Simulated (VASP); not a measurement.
Input of a VASP 6.6.1 run:

File POSCAR:

```
Al2SbP
1.0
    2.0576869738      1.1880061282      6.7522746940
   -2.0576869738      1.1880061282      6.7522746940
    0.0000000000     -2.3760122564      6.7522746940
P Sb Al
1 1 2
Direct
   -0.0003805695     -0.0003805695     -0.0003805695
    0.5011473108      0.5011473108      0.5011473108
    0.6323879953      0.6323879953      0.6323879953
    0.1168452634      0.1168452634      0.1168452634
```

Contents of INCAR.step1:

```
ALGO = Normal
EDIFF = 1E-8
ENCUT = 500
GGA = PS
ISMEAR = 0
LASPH = True
LCHARG = False
LREAL = False
LWAVE = True
NELM = 60
PREC = Accurate
SIGMA = 0.01
```

INCAR.step2

```
ALGO = Exact
EDIFF = 1E-8
ENCUT = 500
GGA = PS
ISMEAR = 0
ISTART = 1
LASPH = True
LCHARG = False
LOPTICS = True
LREAL = False
LWAVE = True
NBANDS = 272
NELM = 1
PREC = Accurate
SIGMA = 0.01
```

INCAR.step3

```
ALGO = EVGW0
EDIFF = 1E-8
ENCUT = 500
ENCUTGW = 60.0
GGA = PS
ISMEAR = 0
ISTART = 1
LASPH = True
LCHARG = False
LREAL = False
LWAVE = False
NBANDS = 272
NBANDSGW = 21
NELMGW = 1
NOMEGA = 48
PREC = Accurate
PRECFOCK = Fast
SIGMA = 0.01
```

Contents of KPOINTS:

```
k-points
0
Gamma
  2 2 2
```

Potentials or basis: VASP PAW PBE potentials, release 64 (P_GW, Sb_d_GW, Al_GW).

Launch:

```sh
$ cat potpaw_PBE.64/P_GW/POTCAR potpaw_PBE.64/Sb_d_GW/POTCAR potpaw_PBE.64/Al_GW/POTCAR > POTCAR
$ cp INCAR.step1 INCAR
$ mpirun -np 1 vasp_std > vasp.out
$ cp INCAR.step2 INCAR
$ mpirun -np 1 vasp_std > vasp.out
$ cp INCAR.step3 INCAR
$ mpirun -np 1 vasp_std > vasp.out
```

(1) Predict the quasiparticle gap.

(2) What does it give for the least direct quasiparticle gap?

(3) Predict the band gap on the k mesh, mean-field level.

## Answers

(1) 0.95 eV.

(2) 1.14 eV.

(3) 0.40 eV, direct.

Caveat: the k points lie up to 0.90 Å⁻¹ apart; screening cutoff and mesh are small and nothing is extrapolated, so the quasiparticle values aren't converged; spin-orbit coupling is left out, which moves the levels of the heavy elements.

Cost: the VASP run behind this (4 atoms in its input) took 6.9 min (wall time) on one MPI rank of AMD EPYC 9R45 (Zen 5). The host was shared, so the time is rough.

A second look at the settings:

The output of the VASP run above holds a warning:

```
Automatic setting of frequency mesh for GW failed. Frequency mesh
properly not suitable for determining QP energies. Consider
increasing number of kpoints.
```

The frequency grid, with NOMEGA = 48 and OMEGAMAX left to VASP, is too coarse for a Kohn–Sham gap of 0.40 eV. The warning speaks of k-points, but it appears when OMEGAMAX/NOMEGA is more than about half the Kohn–Sham gap, and a denser frequency grid ends it on the same k mesh.

The run was repeated with these lines in the INCAR, all else as before:

```
NOMEGA = 176
OMEGAMAX = 30
```

The warning no longer appears. A third run, with NOMEGA = 272, tests whether that is enough.

|  | first run | second run | third run |
| --- | --- | --- | --- |
| quasiparticle gap (eV) | 0.95 | 0.89 | 0.88 |
| least direct quasiparticle gap (eV) | 1.14 | 1.07 | 1.06 |

The coarse grid made the gap 0.06 eV wider than the second run's. Refining further moves it by only 0.01 eV, so about 0.88 eV is the value to keep from these settings. The k mesh, the bands and the response cutoff are unchanged, so this says nothing about their convergence.

All runs used VASP 6.6.1, the later ones in a build with local bug fixes that don't change this comparison. The second took 5.7 min on one core of an Intel Xeon Platinum 8375C, on a shared host.
